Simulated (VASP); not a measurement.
# HfBr (Fm-3m) in VASP: a series of runs

One composition, HfBr, is run at these levels: PBE; tasks: relaxation of cell and atoms, single point.

All numbers are computed with VASP 6.6.1; they aren't measurements. Logs are shortened: lines on timing, memory, paths and dates and some standing lists are left out, and cuts for length are marked.

## Step 1: The crystal as given

The structure is cubic, space group Fm-3m (No. 225). Conventional cell: a = 5.847 Å, b = 5.847 Å, c = 5.847 Å, α = 90.00°, β = 90.00°, γ = 90.00°. Around Hf (site symmetry m-3m) lie 6 Br at 2.92 Å. Around Br (site symmetry m-3m) lie 6 Hf at 2.92 Å.

The cell was built by a generator and needn't be a form met in nature.

## Step 2: Relaxation of cell and atoms, PBE

The input, INCAR:

```
SYSTEM = HfBr
  PREC = Accurate
  ENCUT = 600
  EDIFF = 1E-6
  ISMEAR = 0
  SIGMA = 0.1
  LREAL = .False.
  LASPH = .True.
  NELM = 80
  ALGO = Normal
  ISIF = 3
  LWAVE = .False.
  LCHARG = .False.
  GGA = PE
  IBRION = 2
  NSW = 90
  EDIFFG = -0.04
```

The input, KPOINTS:

```
regular mesh
0
Gamma
  6 6 6
  0 0 0
```

The input, POSCAR:

```
HfBr
1.0
    0.0000000000      2.9236439196      2.9236439196
    2.9236439196      0.0000000000      2.9236439196
    2.9236439196      2.9236439196      0.0000000000
Hf Br
1 1
Direct
    0.0000000000      0.0000000000      0.0000000000
    0.5000000000      0.5000000000      0.5000000000
```

Potentials or basis: VASP PAW PBE potentials, release 64 (Hf_pv, Br).

Started as:

```sh
cat potpaw_PBE.64/Hf_pv/POTCAR potpaw_PBE.64/Br/POTCAR > POTCAR
mpirun -np 1 vasp_std > vasp.out
```

OUTCAR:

```text
SYSTEM = HfBr
   PREC = Accurate
   ENCUT = 600
   EDIFF = 1E-6
   ISMEAR = 0
   LREAL = .False.
   LASPH = .True.
   NELM = 80
   ISIF = 3
   GGA = PE
   IBRION = 2
   NSW = 90
   EDIFFG = -0.04

 ion  position               nearest neighbor table
   1  0.000  0.000  0.000-   2 2.92   2 2.92   2 2.92   2 2.92   2 2.92   2 2.92
   2  0.500  0.500  0.500-   1 2.92   1 2.92   1 2.92   1 2.92   1 2.92   1 2.92

  LATTYP: Found a face centered cubic cell.
 ALAT       =     5.8472878392

  Lattice vectors:

 A1 = (   0.0000000000,   2.9236439196,   2.9236439196)
 A2 = (   2.9236439196,   0.0000000000,   2.9236439196)
 A3 = (   2.9236439196,   2.9236439196,   0.0000000000)

Analysis of symmetry for initial positions (statically):
=====================================================================
 Subroutine PRICEL returns:
 Original cell was already a primitive cell.

 Routine SETGRP: Setting up the symmetry group for a
 face centered cubic supercell.

 Subroutine GETGRP returns: Found 48 space group operations
 (whereof 48 operations were pure point group operations)
 out of a pool of 48 trial point group operations.

The static configuration has the point symmetry O_h .

Analysis of symmetry for dynamics (positions and initial velocities):
=====================================================================
 Subroutine PRICEL returns:
 Original cell was already a primitive cell.

 Routine SETGRP: Setting up the symmetry group for a
 face centered cubic supercell.

 Subroutine GETGRP returns: Found 48 space group operations
 (whereof 48 operations were pure point group operations)
 out of a pool of 48 trial point group operations.

The dynamic configuration has the point symmetry O_h .

 Subroutine INISYM returns: Found 48 space group operations
 (whereof 48 operations are pure point group operations),
 and found     1 'primitive' translations

----------------------------------------------------------------------------------------

                                     Primitive cell

  volume of cell :      49.9808

  direct lattice vectors                    reciprocal lattice vectors
     0.000000000  2.923643920  2.923643920    -0.171019459  0.171019459  0.171019459
     2.923643920  0.000000000  2.923643920     0.171019459 -0.171019459  0.171019459
     2.923643920  2.923643920  0.000000000     0.171019459  0.171019459 -0.171019459

  length of vectors
     4.134656883  4.134656883  4.134656883     0.296214391  0.296214391  0.296214391

  position of ions in fractional coordinates (direct lattice)
     0.000000000  0.000000000  0.000000000
     0.500000000  0.500000000  0.500000000

  ion indices of the primitive-cell ions
   primitive index   ion index
                 1           1
                 2           2
[... 60 lines left out ...]
   LASPH  =      T    aspherical Exc in radial PAW
   ENCUT  =  600.0 eV  44.10 Ry    6.64 a.u.   8.26  8.26  8.26*2*pi/ulx,y,z
   NELM   =     80;   NELMIN=  2; NELMDL= -5     # of ELM steps
   EDIFF  = 0.1E-05   stopping-criterion for ELM
   LREAL  =      F    real-space projection
   EDIFFG = -.4E-01   stopping-criterion for IOM
   NSW    =     90    number of steps for IOM
   IBRION =      2    ionic relax: 0-MD 1-quasi-New 2-CG
   NFREE  =      1    steps in history (QN), initial steepest desc. (CG)
   ISIF   =      3    stress and relaxation
   ISYM   =      2    0-nonsym 1-usesym 2-fastsym
   POTIM  = 0.5000    time-step for ionic-motion
   TEBEG  =    0.0;   TEEND  =   0.0 temperature during run
   PSTRESS=    0.0 pullay stress
   NELECT =      17.0000    total number of electrons
   NUPDOWN=      -1.0000    fix difference up-down
   EMIN   =  10.00;   EMAX   =-10.00  energy-range for DOS
   EFERMI =   0.00;   METHOD = LEGACY
   ISMEAR =     0;   SIGMA  =   0.10  broadening in eV -4-tet -1-fermi 0-gaus
   EFERMI_NEDOS =   21; number of points for ismear=-14 and -15
   IALGO  =     38    algorithm
   IMIX   =      4    mixing-type and parameters
     AMIX     =   0.40;   BMIX     =  1.00
     AMIX_MAG =   1.60;   BMIX_MAG =  1.00
  volume/ion in A,a.u.               =      24.99       168.64
  Fermi-wavevector in a.u.,A,eV,Ry     =   1.142764  2.159511 17.767987  1.305910
  Thomas-Fermi vector in A             =   2.279461
   LORBIT       =      0    0 simple, 1 ext, 2 COOP (PROOUT), +10 PAW based schemes
   GGA     = PE    functional components
   LHFCALC =     F    Hartree Fock is set to
   AEXX    =    0.0000 exact exchange contribution
   IVDW    =     0    specifies the selected vdW correction
   LEPSILON=     F    determine dielectric tensor
   LRPA    =     F    only Hartree local field effects (RPA)
 conjugate gradient relaxation of ions
 non-spin polarized calculation
 Gauss-broadening in eV      SIGMA  =   0.10
  energy-cutoff  :      600.00
  volume of cell :       49.98
 maximum number of plane-waves:      1687
 NGX is ok and might be reduce to    36
   NGX = 17   NGY = 17   NGZ = 17

--------------------------------------- Ionic step        1  -------------------------------------------

 number of electron      17.0000000 magnetization

 Free energy of the ion-electron system (eV)
  ---------------------------------------------------
  ext. energy  EPLUGINS =         0.00000000
  ---------------------------------------------------
  free energy    TOTEN  =       -10.25391881 eV

  energy without entropy =      -10.23595707  energy(sigma->0) =      -10.24493794

 E-fermi :   5.6241     XC(G=0): -10.1693

 val. band max:        5.5817020466   @ k =  -0.3333   0.3333   0.1667
 cond. band min:       5.6930212380   @ k =   0.1667   0.1667   0.0000
 fundamental gap:      0.1113191914
 Fermi energy:         5.6240803909

 k-point     1 :       0.0000    0.0000    0.0000
  band No.  band energies     occupation
      1     -26.6890      2.00000
      2     -26.6890      2.00000
      3     -26.6890      2.00000
      4     -12.8073      2.00000
      5       0.2280      2.00000
      6       0.2280      2.00000
      7       0.2280      2.00000
      8       3.2941      2.00000
      9       4.8189      2.00000
     10       4.8189      2.00000
     11       4.8189      2.00000
     12       5.2991      2.00000
[... 294 lines left out ...]
--------------------------------------- Ionic step        3  -------------------------------------------

 number of electron      17.0000001 magnetization

 Free energy of the ion-electron system (eV)
  ---------------------------------------------------
  ext. energy  EPLUGINS =         0.00000000
  ---------------------------------------------------
  free energy    TOTEN  =       -10.43545955 eV

  energy without entropy =      -10.43167158  energy(sigma->0) =      -10.43356556

 E-fermi :   7.1353     XC(G=0): -10.8469

 val. band max:        6.9522194057   @ k =   0.1667   0.1667   0.0000
 cond. band min:       7.2225267947   @ k =   0.3333   0.3333   0.0000
 fundamental gap:      0.2703073889
 Fermi energy:         7.1352876811

 k-point     1 :       0.0000    0.0000    0.0000
  band No.  band energies     occupation
      1     -25.0579      2.00000
      2     -25.0579      2.00000
      3     -25.0579      2.00000
      4     -12.2208      2.00000
      5       1.2888      2.00000
      6       1.2888      2.00000
      7       1.2888      2.00000
      8       5.1751      2.00000
      9       5.8341      2.00000
     10       5.8341      2.00000
     11       5.8341      2.00000
     12       6.4442      2.00000
[... 252 lines left out ...]
  FREE ENERGIE OF THE ION-ELECTRON SYSTEM (eV)
  ---------------------------------------------------
  free  energy   TOTEN  =       -10.4354595460 eV

  energy  without entropy=      -10.4316715758  energy(sigma->0) =      -10.43356556

 reached required accuracy - stopping structural energy minimisation
```

Run time: 15 s. Hardware: 1 thread of Intel Xeon 6975P-C (Granite Rapids), shared host; peak memory 0.21 GiB.

What came out:

```yaml
Free_energy: -10.4355 eV
Relaxed_volume: 21.53 Å³/atom
Relaxed_cell: a = 3.934 Å, b = 3.934 Å, c = 3.934 Å, α = 60.00°, β = 60.00°, γ = 60.00°
Space_group_after_relaxing_to_0.05_Å: Fm-3m (No. 225)
Energy_gained_by_relaxing: 90.8 meV/atom
Ionic_steps: 3
Pressure_after_relaxing: 0.0 GPa
```

The path:
| step | energy change (eV) | largest force (eV/Å) | pressure (GPa) | volume (Å³) |
| --- | --- | --- | --- | --- |
| 1 | 0.0000 | 0.0000 | -6.82 | 49.98 |
| 2 | -0.1807 | 0.0000 | 0.72 | 42.68 |
| 3 | -0.1815 | 0.0000 | -0.02 | 43.06 |

Final structure:
```xyz
2
Lattice="0.0000 2.7819 2.7819 2.7819 0.0000 2.7819 2.7819 2.7819 0.0000" Properties=species:S:1:pos:R:3 pbc="T T T"
Hf    0.0000    0.0000    0.0000
Br    2.7819    2.7819    2.7819
```

Caveat: the bands computed are all filled at some k points, so no gap is given. Spin-orbit coupling is left out, which matters for the levels of Hf.

## Step 3: Single point, PBE

The input, INCAR:

```
SYSTEM = HfBr
PREC = Accurate
ENCUT = 520
EDIFF = 1E-6
ISMEAR = 0
SIGMA = 0.1
LREAL = .FALSE.
LASPH = .TRUE.
NELM = 100
ALGO = Normal
ISIF = 2
LWAVE = .FALSE.
LCHARG = .TRUE.
GGA = PE
LELF = .TRUE.
LVHAR = .TRUE.
NBANDS = 44
```

The input, KPOINTS:

```
regular mesh
0
G
  4 4 4
  0 0 0
```

The input, POSCAR:

```
HfBr
1.0
    5.5575139481      0.0000000000      0.0000000000
    0.0000000000      5.5575139481      0.0000000000
    0.0000000000      0.0000000000      5.5575139481
Hf Br
4 4
Direct
    0.1546598063      0.1546598063      0.1546598063
    0.3453401937      0.8453401937      0.6546598063
    0.6546598063      0.3453401937      0.8453401937
    0.8453401937      0.6546598063      0.3453401937
    0.8747224715      0.8747224715      0.8747224715
    0.6252775285      0.1252775285      0.3747224715
    0.3747224715      0.6252775285      0.1252775285
    0.1252775285      0.3747224715      0.6252775285
```

Potentials or basis: VASP PAW PBE potentials, release 64 (Hf_pv, Br).

Started as:

```sh
cat potpaw_PBE.64/Hf_pv/POTCAR potpaw_PBE.64/Br/POTCAR > POTCAR
mpirun -np 1 vasp_std > vasp.out
```

OUTCAR:

```text
SYSTEM = HfBr
   PREC = Accurate
   ENCUT = 520
   EDIFF = 1E-6
   ISMEAR = 0
   LREAL = .FALSE.
   LASPH = .TRUE.
   NELM = 100
   ISIF = 2
   GGA = PE

 ion  position               nearest neighbor table
   1  0.155  0.155  0.155-   5 2.69   6 2.89   7 2.89   8 2.89   8 3.19   7 3.19   6 3.19   4 3.44
                             4 3.44   2 3.44   2 3.44   3 3.44   3 3.44
   2  0.345  0.845  0.655-   6 2.69   5 2.89   7 2.89   8 2.89   5 3.19   8 3.19   7 3.19   3 3.44
                             3 3.44   1 3.44   1 3.44   4 3.44   4 3.44
   3  0.655  0.345  0.845-   7 2.69   6 2.89   5 2.89   8 2.89   5 3.19   6 3.19   8 3.19   2 3.44
                             2 3.44   4 3.44   1 3.44   1 3.44   4 3.44
   4  0.845  0.655  0.345-   8 2.69   6 2.89   7 2.89   5 2.89   7 3.19   5 3.19   6 3.19   1 3.44
                             1 3.44   3 3.44   2 3.44   3 3.44   2 3.44
   5  0.875  0.875  0.875-   1 2.69   2 2.89   3 2.89   4 2.89   4 3.19   3 3.19   2 3.19
   6  0.625  0.125  0.375-   2 2.69   1 2.89   3 2.89   4 2.89   1 3.19   4 3.19   3 3.19
   7  0.375  0.625  0.125-   3 2.69   2 2.89   1 2.89   4 2.89   1 3.19   2 3.19   4 3.19
   8  0.125  0.375  0.625-   4 2.69   2 2.89   3 2.89   1 2.89   3 3.19   1 3.19   2 3.19

  LATTYP: Found a simple cubic cell.
 ALAT       =     5.5575139481

  Lattice vectors:

 A1 = (   5.5575139481,   0.0000000000,   0.0000000000)
 A2 = (   0.0000000000,   5.5575139481,   0.0000000000)
 A3 = (   0.0000000000,   0.0000000000,   5.5575139481)

Analysis of symmetry for initial positions (statically):
=====================================================================
 Subroutine PRICEL returns:
 Original cell was already a primitive cell.

 Routine SETGRP: Setting up the symmetry group for a
 simple cubic supercell.

 Subroutine GETGRP returns: Found 12 space group operations
 (whereof  3 operations were pure point group operations)
 out of a pool of 48 trial point group operations.

The static configuration has the point symmetry C_3 .
 The point group associated with its full space group is T   .

Analysis of symmetry for dynamics (positions and initial velocities):
[... 138 lines left out ...]
   IVDW    =     0    specifies the selected vdW correction
   LEPSILON=     F    determine dielectric tensor
   LRPA    =     F    only Hartree local field effects (RPA)
 non-spin polarized calculation
 Gauss-broadening in eV      SIGMA  =   0.10
  energy-cutoff  :      520.00
  volume of cell :      171.65
 maximum number of plane-waves:      4680
 NGX is ok and might be reduce to    42
   NGX = 21   NGY = 21   NGZ = 21

 number of electron      68.0000004 magnetization

 Free energy of the ion-electron system (eV)
  ---------------------------------------------------
  ext. energy  EPLUGINS =         0.00000000
  ---------------------------------------------------
  free energy    TOTEN  =       -46.51022881 eV

  energy without entropy =      -46.48980355  energy(sigma->0) =      -46.50001618

 E-fermi :   6.6399     XC(G=0): -10.8796

 val. band max:        6.6161403644   @ k =   0.2500   0.2500   0.2500
 cond. band min:       6.6909626602   @ k =   0.2500   0.2500   0.0000
 fundamental gap:      0.0748222958
 Fermi energy:         6.6398922584

 k-point     1 :       0.0000    0.0000    0.0000
  band No.  band energies     occupation
      1     -25.2662      2.00000
      2     -25.2662      2.00000
      3     -25.2662      2.00000
      4     -25.1413      2.00000
      5     -25.0098      2.00000
      6     -25.0098      2.00000
[... 506 lines left out ...]
     43       8.7369      0.00000
     44       8.7370      0.00000

------------------------ aborting loop because EDIFF is reached ----------------------------------------

  FORCE on cell =-STRESS in cart. coord.  units (eV):
  Direction    XX          YY          ZZ          XY          YZ          ZX
  --------------------------------------------------------------------------------------
  -------------------------------------------------------------------------------------
  Total       -0.3109886     -0.3109886     -0.3109886     -0.0000000      0.0000000      0.0000000
  in kB       -2.9027747     -2.9027747     -2.9027747     -0.0000000      0.0000000      0.0000000
  external PRESSURE =      -2.9027747 kB  Pullay stress =       0.0000000 kB

 VOLUME and BASIS-vectors are now :
 -----------------------------------------------------------------------------
  energy-cutoff  :      520.00
  volume of cell :      171.65
      direct lattice vectors                 reciprocal lattice vectors
     5.557513948  0.000000000  0.000000000     0.179936570  0.000000000  0.000000000
     0.000000000  5.557513948  0.000000000     0.000000000  0.179936570  0.000000000
     0.000000000  0.000000000  5.557513948     0.000000000  0.000000000  0.179936570

 POSITION                                       TOTAL-FORCE (eV/Angst)
 -----------------------------------------------------------------------------------
      0.85952      0.85952      0.85952         0.014926      0.014926      0.014926
      1.91923      4.69799      3.63828        -0.014926     -0.014926      0.014926
      3.63828      1.91923      4.69799         0.014926     -0.014926     -0.014926
      4.69799      3.63828      1.91923        -0.014926      0.014926     -0.014926
      4.86128      4.86128      4.86128         0.011492      0.011492      0.011492
      3.47499      0.69623      2.08253        -0.011492     -0.011492      0.011492
      2.08253      3.47499      0.69623         0.011492     -0.011492     -0.011492
      0.69623      2.08253      3.47499        -0.011492      0.011492     -0.011492
 -----------------------------------------------------------------------------------
    total drift:                               -0.000000      0.000000     -0.000000

  FREE ENERGIE OF THE ION-ELECTRON SYSTEM (eV)
  ---------------------------------------------------
  free  energy   TOTEN  =       -46.5102288067 eV

  energy  without entropy=      -46.4898035462  energy(sigma->0) =      -46.50001618
```

OSZICAR:

```text
N       E                     dE             d eps       ncg     rms          rms(c)
DAV:   1     0.388637325908E+03    0.38864E+03   -0.34689E+04   968   0.144E+03
DAV:   2    -0.157200600558E+02   -0.40436E+03   -0.39188E+03  1176   0.342E+02
DAV:   3    -0.470782001176E+02   -0.31358E+02   -0.30667E+02  1256   0.669E+01
DAV:   4    -0.478513657269E+02   -0.77317E+00   -0.76719E+00  1248   0.114E+01
DAV:   5    -0.478711229666E+02   -0.19757E-01   -0.19725E-01  1224   0.146E+00    0.677E+01
DAV:   6    -0.468494826374E+02    0.10216E+01   -0.13299E+00  1144   0.439E+00    0.400E+01
DAV:   7    -0.465328884900E+02    0.31659E+00   -0.16912E+00  1152   0.488E+00    0.276E+00
DAV:   8    -0.465105585718E+02    0.22330E-01   -0.17974E-01  1100   0.156E+00    0.739E-01
DAV:   9    -0.465103460284E+02    0.21254E-03   -0.67482E-03  1292   0.353E-01    0.505E-01
DAV:  10    -0.465102797165E+02    0.66312E-04   -0.15326E-03  1144   0.126E-01    0.343E-01
DAV:  11    -0.465102304338E+02    0.49283E-04   -0.33989E-04  1164   0.630E-02    0.351E-02
DAV:  12    -0.465102277643E+02    0.26695E-05   -0.18764E-05  1192   0.172E-02    0.337E-02
DAV:  13    -0.465102288157E+02   -0.10514E-05   -0.28797E-06   960   0.634E-03    0.832E-03
DAV:  14    -0.465102288067E+02    0.89367E-08   -0.22582E-07   672   0.225E-03
   1 F= -.46510229E+02 E0= -.46500016E+02  d E =-.204253E-01
```

Wall time 44 s (1 thread of Intel Xeon 6975P-C (Granite Rapids), shared host); peak memory 0.29 GiB.

Results:

| Quantity | Value |
| --- | --- |
| Free energy | -46.5102 eV |
| Pressure | -0.3 GPa |
| Largest force | 0.026 eV/Å |
| Band gap on the k mesh | none (metal or under the smearing width) |

Forces in eV/Å, atoms in the order of the input:
```
Hf   0.015  0.015  0.015
Hf  -0.015 -0.015  0.015
Hf   0.015 -0.015 -0.015
Hf  -0.015  0.015 -0.015
Br   0.011  0.011  0.011
Br  -0.011 -0.011  0.011
Br   0.011 -0.011 -0.011
Br  -0.011  0.011 -0.011
```

Spin-orbit coupling is left out, which matters for the levels of Hf.

## Step 4: Single point, PBE

This run uses another cell than the first one, of 21.80 Å³/atom, 0.872 times its volume.

The input, INCAR:

```
  ALGO = Normal
  EDIFF = 1E-6
  ENCUT = 520
  GGA = PE
  ISIF = 2
  ISMEAR = 0
  LASPH = T
  LCHARG = F
  LREAL = F
  LWAVE = F
  NBANDS = 16
  NELM = 80
  PREC = Accurate
  SIGMA = 0.1
```

The input, KPOINTS:

```
k-points
0
Gamma
  18 18 18
```

The input, POSCAR:

```
HfBr
1.0
    0.0000000000      2.7934108164      2.7934108164
    2.7934108164      0.0000000000      2.7934108164
    2.7934108164      2.7934108164      0.0000000000
Hf Br
1 1
Direct
    0.0000000000      0.0000000000      0.0000000000
    0.5000000000      0.5000000000      0.5000000000
```

Started as:

```sh
cat potpaw_PBE.64/Hf_pv/POTCAR potpaw_PBE.64/Br/POTCAR > POTCAR
mpirun -np 1 vasp_std > vasp.out
```

Wall time 47 s (1 thread of Intel Xeon 6975P-C (Granite Rapids), shared host); peak memory 0.28 GiB.

The run converged. Its results:

```yaml
Free_energy: -10.4129 eV
Pressure: -0.6 GPa
Band_gap_on_the_k_mesh: none (metal or under the smearing width)
```

Levels at points of the mesh, in eV from the Fermi level:
```
           k point  band 6  band 7  band 8  band 9  band 10  band 11
(0.00, 0.00, 0.00)   -5.86   -5.86   -2.04   -1.28    -1.28    -1.28
(0.50, 0.00, 0.00)   -7.29   -7.29    0.47    0.94     1.14     1.14
(0.50, 0.50, 0.00)   -6.66   -6.66   -3.16   -0.38     0.39     1.85
```

Caveat: an odd number of electrons without spin polarisation forces a metal; a magnetic or distorted state may lie lower. Spin-orbit coupling is left out, which matters for the levels of Hf.

## Step 5: The runs side by side

| task | cell | k mesh | cutoff (eV) | gap on the mesh (eV) | pressure (GPa) |
| --- | --- | --- | --- | --- | --- |
| relaxation of cell and atoms | relaxed | 6 × 6 × 6 | 600 | - | 0.0 |
| single point | P2_13, 21.46 Å³/atom | 4 × 4 × 4 | 520 | none | -0.3 |
| single point | Fm-3m, 21.8 Å³/atom | 18 × 18 × 18 | 520 | none | -0.6 |

Alike in all rows: level PBE; potentials or basis VASP PAW PBE potentials, release 64 (Hf_pv, Br); no spin polarisation; smearing gaussian 0.1 eV.

Caveats: the bands computed are all filled at some k points, so no gap is given (some runs); an odd number of electrons without spin polarisation forces a metal (some runs); a magnetic or distorted state may lie lower (some runs).

Total energies depend on the potentials used, so only differences within one code and one set of settings carry meaning.

The «fundamental gap» in VASP's log is the distance between the sampled levels on either side of the Fermi energy, which even a metal has on a finite mesh.

Refining the calculation:

There is a warning in the output of one of the VASP runs behind these results (HfBr, PBE, 6×6×6 mesh):

```
Your highest band is occupied at some k-points! Unless you are
performing a calculation for an insulator or semiconductor, without
unoccupied bands, you have included TOO FEW BANDS!! Please increase
the parameter NBANDS in file INCAR to ensure that the highest band
is unoccupied at all k-points. It is always recommended to include
a few unoccupied bands to accelerate the convergence of
molecular-dynamics runs (even for insulators or semiconductors),
since the presence of unoccupied bands improves wavefunction
prediction and helps to suppress 'band-crossings'.
```

With 12 bands the highest one wasn't always empty. A run without an empty band can't tell whether further states should be occupied, and if they should, its results are off.

So the calculation was run again with this line in the INCAR, and nothing else changed:

```
NBANDS = 18
```

The warning no longer appears.

|  | first run | second run |
| --- | --- | --- |
| energy per atom, σ → 0 (eV) | -5.2168 | -5.2202 |
| relaxed volume per atom (Å³) | 21.53 | 21.50 |
| relaxed length of the first cell vector (Å) | 3.934 | 3.932 |

With the change the energy per atom falls by 0.0034 eV. As far as this setting goes, the second run's values are the better ones. But the second run ends far from its input cell, whose plane waves it kept, so it should be relaxed again from there. The other settings and the input cell are as before, and weren't tested.

Both runs used VASP 6.6.1, the later one in a build with local bug fixes that don't change this comparison. The second took 26 s on one core of an Intel Xeon 6975P-C, on a shared host.
